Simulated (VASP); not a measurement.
Set up this calculation in VASP 6.6.1, as the native input.

| Quantity | Value |
| --- | --- |
| Task | dielectric tensor |
| Functional | r2SCAN |
| Potentials or basis | VASP PAW PBE potentials, release 64 (Sn_d, O) |
| Cutoff | 520 eV |
| k mesh | 4 × 4 × 6 |
| Occupations | gaussian, width 0.01 eV |
| Spin | no spin polarisation |
| Dipole correction | no |
| Further INCAR settings | ALGO = Normal; EDIFF = 1e-08 |

The structure of SnO2 lies in POSCAR:

```
SnO2
1.0
    4.7605737245      0.0000000000      0.0000000000
    0.0000000000      4.7605737245      0.0000000000
    0.0000000000      0.0000000000      3.2000802711
Sn O
2 4
Direct
    0.0000000000      0.0000000000      0.0000000000
    0.5000000000      0.5000000000      0.5000000000
    0.3058781125      0.3058781125      0.0000000000
    0.1941218875      0.8058781125      0.5000000000
    0.8058781125      0.1941218875      0.5000000000
    0.6941218875      0.6941218875      0.0000000000
```

The input as run:

INCAR

```
SYSTEM = SnO2
PREC     = Accurate       ! precision mode
ENCUT    = 520            ! plane-wave cutoff, eV
EDIFF    = 1E-8           ! SCF threshold, eV
ISMEAR   = 0              ! smearing method
SIGMA    = 0.01           ! smearing width, eV
LREAL    = .False.        ! projectors in reciprocal space
LASPH    = .True.         ! aspherical terms in the spheres
NELM     = 60             ! most SCF steps
ALGO     = Normal         ! electronic algorithm
ISIF     = 2              ! what is computed and relaxed
LWAVE    = .False.        ! write WAVECAR
LCHARG   = .False.        ! write CHGCAR
METAGGA  = R2SCAN         ! meta-GGA
LMIXTAU  = .True.       
LCALCEPS = .True.
```

KPOINTS

```
Automatic mesh
0
Gamma
  4 4 6
  0 0 0
```

Potentials or basis: VASP PAW PBE potentials, release 64 (Sn_d, O).

Launch:

```bash
$ cat potpaw_PBE.64/Sn_d/POTCAR potpaw_PBE.64/O/POTCAR > POTCAR
$ mpirun -np 1 vasp_std > vasp.out
```

Results of the run:

```json
{"Band gap on the k mesh": "1.79 eV", "Electronic dielectric tensor (diagonal)": "3.87, 3.87, 4.20", "Born charges (mean of the diagonal)": "Sn +4.20; O -2.10 e"}
```

Caveat: the structure was generated, so it needn't be the stable form of SnO2; spin-orbit coupling is left out, which moves the levels of the heavy elements.

Wall time 100 min on 1 thread of Oxide Virtual Turin-like Processor, with other jobs on the host, peak memory 0.4 GiB.

Follow-up:

There is a warning in the output of the VASP run above:

```
One or more components of EFIELD_PEAD are too large for comfort. In
all probability, you are too near to the onset of Zener tunneling.
Possible SOLUTIONS:
) Choose a smaller electric field.
) Use a less dense grid of k-points.
```

The finite field is too strong for this gap and k mesh. Near the onset of Zener tunnelling the polarised state is no longer stable, and the response needn't be linear. A weaker field also needs a tight EDIFF, as the signal shrinks with it.

So the calculation was run again with this line in the INCAR, and nothing else changed:

```
EFIELD_PEAD = 0.002 0.002 0.002
```

The warning no longer appears.

|  | first run | second run |
| --- | --- | --- |
| electronic dielectric constant, mean of the diagonal | 3.98 | 3.97 |
| largest Born charge in size, mean of the diagonal (e) | 4.20 | 4.19 |

Here the values hardly move, which could only be known by checking.

Both runs used VASP 6.6.1, the later one in a build with local bug fixes. The second took 14 min on one core of an Intel Xeon 6975P-C, on a shared host.
